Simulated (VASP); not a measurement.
# HgS: GW quasiparticle gap, part 3 of 4

Aim: the quasiparticle gap of HgS, and what it costs to get it. The cell has space group P3_221, a computed entry that need not be the common form of this compound. The start is a computed cell from the Materials Project.

VASP 6.6.1, plane waves and PAW; the level of theory is named at each step.

So far, quasiparticle gap on the mesh (eV): step 4 (evGW0) 3.45. Also gap on the k-mesh (eV): step 3 (empty bands, functional PBE) 1.68.

## Step 5: Orbitals for another starting point

This step: PBE; plane waves and PAW (Hg_sv_GW, S_GW) (VASP 6.6.1).

A hybrid converges faster from good orbitals, so a cheap PBE run writes WAVECAR first.

INCAR

```
SYSTEM = HgS
PREC = Accurate
ENCUT = 330
EDIFF = 1E-05
NELM = 100
ISMEAR = 0
SIGMA = 0.01
LREAL = .FALSE.
ALGO = Normal
GGA = PE
NBANDS = 48
LORBIT = 11
LWAVE = .TRUE.
LCHARG = .FALSE.
KPAR = 2
NCORE = 4
```

POSCAR

```
HgS
1.0
    4.4307081365      0.0000000000      0.0000000000
   -2.2153540683      3.8371058030      0.0000000000
    0.0000000000      0.0000000000      9.7455910000
Hg S
3 3
Direct
    0.2415500000      0.0000000000      0.6666666700
    0.7584500000      0.7584500000      0.0000000000
    0.0000000000      0.2415500000      0.3333333300
    0.5434880000      0.0000000000      0.1666666700
    0.4565120000      0.4565120000      0.5000000000
    0.0000000000      0.5434880000      0.8333333300
```

KPOINTS

```
Automatic mesh
0
Gamma
3 3 2
0 0 0
```

PAW data sets: Hg_sv_GW and S_GW (PBE family, release 64).

On the command line:

```
> mpirun -np 8 vasp_std
```

Log:

```text
[banner, memory and clock lines left out]
running    8 mpi-ranks, on    1 nodes
 distrk:  each k-point on    4 cores,    2 groups
 distr:  one band on    4 cores,    1 groups

 POSCAR found type information on POSCAR HgS
 POSCAR found :  2 types and       6 ions
 LDA part: xc-table for (Slater+PW92), standard interpolation
 POSCAR, INCAR and KPOINTS ok, starting setup
 FFT: planning ... GRIDC
 FFT: planning ... GRID_SOFT
 FFT: planning ... GRID
 WAVECAR not read
 entering main loop
       N       E                     dE             d eps       ncg     rms          rms(c)
DAV:   1     0.829140298939E+03    0.82914E+03   -0.41487E+04   680   0.122E+03
DAV:   2     0.602293012685E+02   -0.76891E+03   -0.72081E+03   664   0.640E+02
[... 1 cycle as in an earlier step ...]
DAV:   4    -0.154350718777E+02   -0.34665E+01   -0.34586E+01   880   0.415E+01
DAV:   5    -0.155082709278E+02   -0.73199E-01   -0.73171E-01   832   0.469E+00    0.462E+01
DAV:   6    -0.135879639443E+02    0.19203E+01   -0.44184E+00   912   0.184E+01    0.352E+01
DAV:   7    -0.136744796972E+02   -0.86516E-01   -0.20239E+00   712   0.764E+00    0.481E+00
[... 1 cycle as in an earlier step ...]
DAV:   9    -0.135416787244E+02   -0.30175E-02   -0.55321E-02   672   0.104E+00    0.433E-01
[... 1 cycle as in an earlier step ...]
DAV:  11    -0.135415663861E+02   -0.80905E-04   -0.32845E-04   680   0.103E-01    0.146E-01
DAV:  12    -0.135415488526E+02    0.17533E-04   -0.13697E-04   824   0.891E-02    0.259E-02
DAV:  13    -0.135415512969E+02   -0.24443E-05   -0.14854E-05   496   0.210E-02
   1 F= -.13541551E+02 E0= -.13541551E+02  d E =-.119001-159
 writing wavefunctions
```

It took 2.8 s on 8 MPI ranks of Intel Xeon 6975P-C (Granite Rapids), shared host; peak memory 1.2 GiB; 18 s of CPU time.

From OUTCAR (step 5):

```text
   NELECT =      78.0000    total number of electrons

 E-fermi :   2.4768

 k-point     1 :       0.0000    0.0000    0.0000
  band No.  band energies     occupation
    ...
     35       1.0818      2.00000
     36       1.0818      2.00000
     37       2.1868      2.00000
     38       2.2748      2.00000
     39       2.2748      2.00000
     40       3.9647      0.00000
     41       5.7347      0.00000
     42       5.7347      0.00000
     43       6.9683      0.00000
     44       6.9683      0.00000
    ...

  Total       -1.0987220     -1.0987220     -1.7147245      0.0000000     -0.0000000     -0.0000000
  in kB      -10.6246180    -10.6246180    -16.5813485      0.0000000     -0.0000000     -0.0000000
  external PRESSURE =     -12.6101948 kB  Pullay stress =       0.0000000 kB

 POSITION                                       TOTAL-FORCE (eV/Angst)
 -----------------------------------------------------------------------------------
      1.07024      0.00000      6.49706        -0.021609      0.000000     -0.000000
      1.68024      2.91025      0.00000         0.010804      0.018714      0.000000
     -0.53512      0.92685      3.24853         0.010804     -0.018714      0.000000
      2.40804      0.00000      1.62427         0.060162      0.000000      0.000000
      1.01134      1.75168      4.87280        -0.030081     -0.052101      0.000000
     -1.20402      2.08542      8.12133        -0.030081      0.052101     -0.000000
 -----------------------------------------------------------------------------------
    total drift:                               -0.000073      0.000032     -0.000000

  FREE ENERGIE OF THE ION-ELECTRON SYSTEM (eV)
  ---------------------------------------------------
  free  energy   TOTEN  =       -13.5415512969 eV

  energy  without entropy=      -13.5415512969  energy(sigma->0) =      -13.54155130

[... 9 parts as in an earlier step ...]

[... 8 further parts left out ...]
```

This step gave:

| Item | Value |
| --- | --- |
| pressure | -1.261 GPa |

The run ends at a pressure of -1.26 GPa, with forces up to 0.060 eV/Å.

## Step 6: Another starting point

This step: HSE06; plane waves and PAW (Hg_sv_GW, S_GW) (VASP 6.6.1).

To see how much the result owes to its start, the ground state is made again with HSE06. EDIFF is tight for accurate orbitals, and a narrow smearing avoids fractional occupations.

INCAR

```
SYSTEM = HgS
PREC = Accurate
ENCUT = 330
EDIFF = 1E-08
NELM = 100
ISMEAR = 0
SIGMA = 0.01
LREAL = .FALSE.
ALGO = Normal
LHFCALC = .TRUE.
AEXX = 0.25
GGA = PE
HFSCREEN = 0.2
LASPH = .TRUE.
NBANDS = 48
PRECFOCK = Fast
LORBIT = 11
LWAVE = .TRUE.
LCHARG = .FALSE.
KPAR = 2
```

POSCAR is that of step 5.

KPOINTS is that of step 5.

The run starts from files that an earlier step left in the folder.

On the command line:

```
> mpirun -np 8 vasp_std
```

Log:

```text
[banner, memory and clock lines left out]
running    8 mpi-ranks, on    1 nodes
 distrk:  each k-point on    4 cores,    2 groups
 distr:  one band on    1 cores,    4 groups

 POSCAR found type information on POSCAR HgS
 POSCAR found :  2 types and       6 ions
 [... a notice as in an earlier step ...]

 LDA part: xc-table for (Slater+PW92), standard interpolation
 found WAVECAR, reading the header
 POSCAR, INCAR and KPOINTS ok, starting setup
 FFT: planning ... GRIDC
 FFT: planning ... GRID_SOFT
 FFT: planning ... GRID
 reading WAVECAR
 the WAVECAR file was read successfully
 initial charge from wavefunction
 entering main loop
       N       E                     dE             d eps       ncg     rms          rms(c)
DAV:   1    -0.174033715854E+02   -0.17403E+02   -0.14995E+00   768   0.999E+00    0.272E+00
DAV:   2    -0.174264903705E+02   -0.23119E-01   -0.16902E-01   768   0.266E+00    0.189E+00
DAV:   3    -0.174227245160E+02    0.37659E-02   -0.16235E-02   872   0.104E+00    0.105E+00
DAV:   4    -0.174217342853E+02    0.99023E-03   -0.13623E-03   888   0.264E-01    0.569E-01
DAV:   5    -0.174214053465E+02    0.32894E-03   -0.19244E-04   728   0.873E-02    0.318E-01
DAV:   6    -0.174212967119E+02    0.10863E-03   -0.57130E-05   808   0.465E-02    0.184E-01
DAV:   7    -0.174212573703E+02    0.39342E-04   -0.13704E-05   776   0.231E-02    0.108E-01
DAV:   8    -0.174212432709E+02    0.14099E-04   -0.54183E-06   736   0.142E-02    0.629E-02
DAV:   9    -0.174212382902E+02    0.49807E-05   -0.23616E-06   816   0.868E-03    0.364E-02
DAV:  10    -0.174212364037E+02    0.18865E-05   -0.76070E-07   736   0.515E-03    0.212E-02
DAV:  11    -0.174212356152E+02    0.78845E-06   -0.32709E-07   752   0.328E-03    0.124E-02
DAV:  12    -0.174212352655E+02    0.34970E-06   -0.12603E-07   608   0.205E-03    0.724E-03
DAV:  13    -0.174212350586E+02    0.20693E-06   -0.52283E-08   592   0.139E-03    0.426E-03
DAV:  14    -0.174212349344E+02    0.12425E-06   -0.21864E-08   496   0.101E-03    0.252E-03
DAV:  15    -0.174212348533E+02    0.81031E-07   -0.11445E-08   408   0.782E-04    0.150E-03
DAV:  16    -0.174212347984E+02    0.54928E-07   -0.63194E-09   328   0.630E-04    0.893E-04
DAV:  17    -0.174212347663E+02    0.32116E-07   -0.37007E-09   288   0.510E-04    0.534E-04
DAV:  18    -0.174212347423E+02    0.24023E-07   -0.24369E-09   288   0.415E-04    0.323E-04
DAV:  19    -0.174212347277E+02    0.14548E-07   -0.15306E-09   288   0.339E-04    0.196E-04
DAV:  20    -0.174212347170E+02    0.10761E-07   -0.98433E-10   288   0.257E-04    0.121E-04
DAV:  21    -0.174212347099E+02    0.70195E-08   -0.59986E-10   288   0.206E-04
   1 F= -.17421235E+02 E0= -.17421235E+02  d E =0.000000E+00
 writing wavefunctions
```

Wall time 3 min (8 MPI ranks); peak memory 2 GiB; 23 min of CPU time.

From OUTCAR (step 6):

```text
   k-points           NKPTS =      6   k-points in BZ     NKDIM =     18   number of bands    NBANDS=     48

   NELECT =      78.0000    total number of electrons

  exchange ACFDT corr.  =         0.00000000  see jH, gK, PRB 81, 115126

 E-fermi :   1.7699

 k-point     1 :       0.0000    0.0000    0.0000
  band No.  band energies     occupation
    ...
     35       0.4145      2.00000
     36       0.4146      2.00000
     37       1.4291      2.00000
     38       1.5473      2.00000
     39       1.5475      2.00000
     40       4.2030      0.00000
     41       6.1012      0.00000
     42       6.1014      0.00000
     43       7.5219      0.00000
     44       7.5220      0.00000
    ...

 POSITION                                       TOTAL-FORCE (eV/Angst)
 -----------------------------------------------------------------------------------
      1.07024      0.00000      6.49706        -0.033118     -0.000000      0.000000
      1.68024      2.91025      0.00000         0.016559      0.028681      0.000000
     -0.53512      0.92685      3.24853         0.016559     -0.028681     -0.000000
      2.40804      0.00000      1.62427         0.363491     -0.000000      0.000000
      1.01134      1.75168      4.87280        -0.181746     -0.314793      0.000000
     -1.20402      2.08542      8.12133        -0.181746      0.314793      0.000000
 -----------------------------------------------------------------------------------
    total drift:                                0.000051      0.000088      0.000010

  FREE ENERGIE OF THE ION-ELECTRON SYSTEM (eV)
  ---------------------------------------------------
  free  energy   TOTEN  =       -17.4212347099 eV

  energy  without entropy=      -17.4212347099  energy(sigma->0) =      -17.42123471

[... 8 parts as in an earlier step ...]

[... 8 further parts left out ...]
```

The k-mesh is coarse for exact exchange; levels may shift by about 0.1 eV on a finer one. The PAW data sets were made with PBE, which is usual practice but a small mismatch for other functionals.

This step gave:

| Quantity | Value |
| --- | --- |
| free energy (TOTEN) | -17.42 eV |
| Fermi energy | 1.770 eV |
| gap on the k-mesh | 2.648 eV |
| least direct gap on the k-mesh | 2.655 eV |

## Step 7: Empty bands, functional HSE06

The next step needs empty bands that the ground-state run didn't converge, so the Hamiltonian is diagonalised exactly for NBANDS bands, in a single step. LOPTICS writes the k-derivatives of the orbitals (WAVEDER), which give the long-wavelength limit of the screening.

INCAR

```
SYSTEM = HgS
PREC = Accurate
ENCUT = 330
ISMEAR = 0
SIGMA = 0.01
LREAL = .FALSE.
LHFCALC = .TRUE.
AEXX = 0.25
GGA = PE
HFSCREEN = 0.2
LASPH = .TRUE.
NBANDS = 624
PRECFOCK = Fast
ALGO = Exact
NELM = 1
LWAVE = .TRUE.
LCHARG = .FALSE.
LOPTICS = .TRUE.
NEDOS = 1000
CSHIFT = 0.1
```

POSCAR is that of step 6.

KPOINTS is that of step 6.

The run starts from files that an earlier step left in the folder.

On the command line:

```
> mpirun -np 8 vasp_std
```

Log:

```text
[... set-up lines as in an earlier step ...]
 entering main loop
       N       E                     dE             d eps       ncg     rms          rms(c)
DIA:   1    -0.174212346649E+02   -0.17421E+02    0.00000E+00     0   0.000E+00
   1 F= -.17421235E+02 E0= -.17421235E+02  d E =-.264533E-87
 writing wavefunctions
 optical routines
 imaginary and real dielectric function
 recalculating local potential from charge density
 direction            1
 direction            2
 direction            3
```

Elapsed: 6.6 min, on 8 MPI ranks; peak memory 3.4 GiB.

Parts of OUTCAR (step 7):

```text
 POSITION                                       TOTAL-FORCE (eV/Angst)
 -----------------------------------------------------------------------------------
      1.07024      0.00000      6.49706        -0.033118      0.000000     -0.000000
      1.68024      2.91025      0.00000         0.016559      0.028681     -0.000000
     -0.53512      0.92685      3.24853         0.016559     -0.028681      0.000000
      2.40804      0.00000      1.62427         0.363490     -0.000000     -0.000000
      1.01134      1.75168      4.87280        -0.181745     -0.314792     -0.000000
     -1.20402      2.08542      8.12133        -0.181745      0.314792     -0.000000
 -----------------------------------------------------------------------------------
    total drift:                                0.000052      0.000090      0.000010

  FREE ENERGIE OF THE ION-ELECTRON SYSTEM (eV)
  ---------------------------------------------------
  free  energy   TOTEN  =       -17.4212346649 eV

  energy  without entropy=      -17.4212346649  energy(sigma->0) =      -17.42123466

[... 2 parts as in an earlier step ...]

[... 1 further part left out ...]
[key lines of the parts left out:]
E-fermi :   1.6942
```

## Correction: the frequency grid was too coarse

The run discussed here is from an earlier part, so its input isn't shown above.

One thing was left open. The log of the run of evGW0 on PBE for HgS with 624 bands and a gap of 3.448 eV says:

```text
 -----------------------------------------------------------------------------
|                                                                             |
|           W    W    AA    RRRRR   N    N  II  N    N   GGGG   !!!           |
|           W    W   A  A   R    R  NN   N  II  NN   N  G    G  !!!           |
|           W    W  A    A  R    R  N N  N  II  N N  N  G       !!!           |
|           W WW W  AAAAAA  RRRRR   N  N N  II  N  N N  G  GGG   !            |
|           WW  WW  A    A  R   R   N   NN  II  N   NN  G    G                |
|           W    W  A    A  R    R  N    N  II  N    N   GGGG   !!!           |
|                                                                             |
|     Automatic setting of frequency mesh for GW failed. Frequency mesh       |
|     properly not suitable for determining QP energies. Consider             |
|     increasing number of kpoints.                                           |
|                                                                             |
 -----------------------------------------------------------------------------
```

The input set NOMEGA = 48 and nothing else about the grid, which reaches 266 eV with a spacing of 1.54 eV near 10 eV. Its first step, 1.65 eV, is too large beside a starting gap of 1.68 eV. The warning suggests more k points, but the grid itself can be refined on the same mesh. Unless CSHIFT is set, fewer frequencies also mean a wider broadening of the response, and a wide broadening shifts the quasiparticle levels.

The rerun takes more frequencies, sets the end of the grid's dense part (OMEGAMAX), and fixes CSHIFT so that grid and broadening can be tested one at a time. After a fresh ground state and empty bands, the GW step runs with these changes:

```diff
-NOMEGA = 48
+NOMEGA = 384
+MAXMEM = 1400
+OMEGAMAX = 30
+CSHIFT = 0.2
```

MAXMEM only caps each rank's memory. Started by `mpirun -np 26 vasp_std`, it gives these band edges in OUTCAR:

```text
 k-point   4 :       0.0000    0.0000    0.5000
  band No. old QP-enery  QP-energies   sigma(KS)   T+V_ion+V_H  V^pw_x(r,r')   Z            occupation Imag(sigma)
    ...
     39       1.3972       1.3879     -15.0748      16.4592     -17.4280       0.7273       2.0000       0.0476
    ...
 k-point   1 :       0.0000    0.0000    0.0000
  band No. old QP-enery  QP-energies   sigma(KS)   T+V_ion+V_H  V^pw_x(r,r')   Z            occupation Imag(sigma)
    ...
     40       4.2648       4.2599     -13.9836      18.2420     -11.0146       0.7678       0.0000      -0.0363
```

One finer run alone wouldn't show convergence, so it is part of a series:

| run | NOMEGA | OMEGAMAX (eV) | CSHIFT (eV) | spacing near 10 eV (eV) | grid warning | gap (eV) | wall time |
| --- | --- | --- | --- | --- | --- | --- | --- |
| first run | 48 | default | default | 1.54 | yes | 3.448 | 12 min |
| the same again | 48 | default | default | 1.54 | yes | 3.450 | 11 min |
| test | 192 | 30 | 0.4 | 0.30 | no | 2.890 | 22 min |
| test | 192 | 30 | 0.2 | 0.30 | no | 2.872 | 20 min |
| rerun | 384 | 30 | 0.2 | 0.15 | no | 2.872 | 28 min |

Doubling the grid from 192 to 384 points moves the gap by under 1 meV, and the warning is gone. Halving the broadening from 0.4 to 0.2 eV moves it by 18 meV. That leaves about 0.02 eV of doubt from the frequency integration. The first run was on 8 MPI ranks of Intel Xeon 6975P-C (Granite Rapids), shared host. The new runs used another build of VASP 6.6.1, on 26 MPI ranks of AMD EPYC (Zen 4) in a virtual machine, shared host.

The quasiparticle gap on this mesh is 2.87 eV, not 3.45 eV: the first grid put it 0.58 eV (20 %) too high. The GW correction to the starting gap is +1.19 eV in place of +1.77 eV. Any other number above that rests on the quasiparticle levels is still that of the coarse grid. Convergence in the bands, the response cutoff and the k mesh is a separate matter, which this test doesn't settle.

(Continued in part 4 of 4.)

[Lines on the potential files, build, host, timing and source positions are cut from VASP's logs without a mark.]

[Logs are printed without paths, hosts, clocks, repeated set-up lines and the standing remarks that a program may print on its own settings, such as how far it seeks lower states.]

[Hosts, paths, dates, database ids (printed as entryN), source tags and the programs' standing remarks are cut or masked in the printed files.]

[Pressures printed for these runs are not shown converged in the cutoff: they can be off by several GPa and have the wrong sign.]

[In band tables of VASP the shares of atoms and orbitals are scaled to a sum of 1 inside the atoms' spheres.]
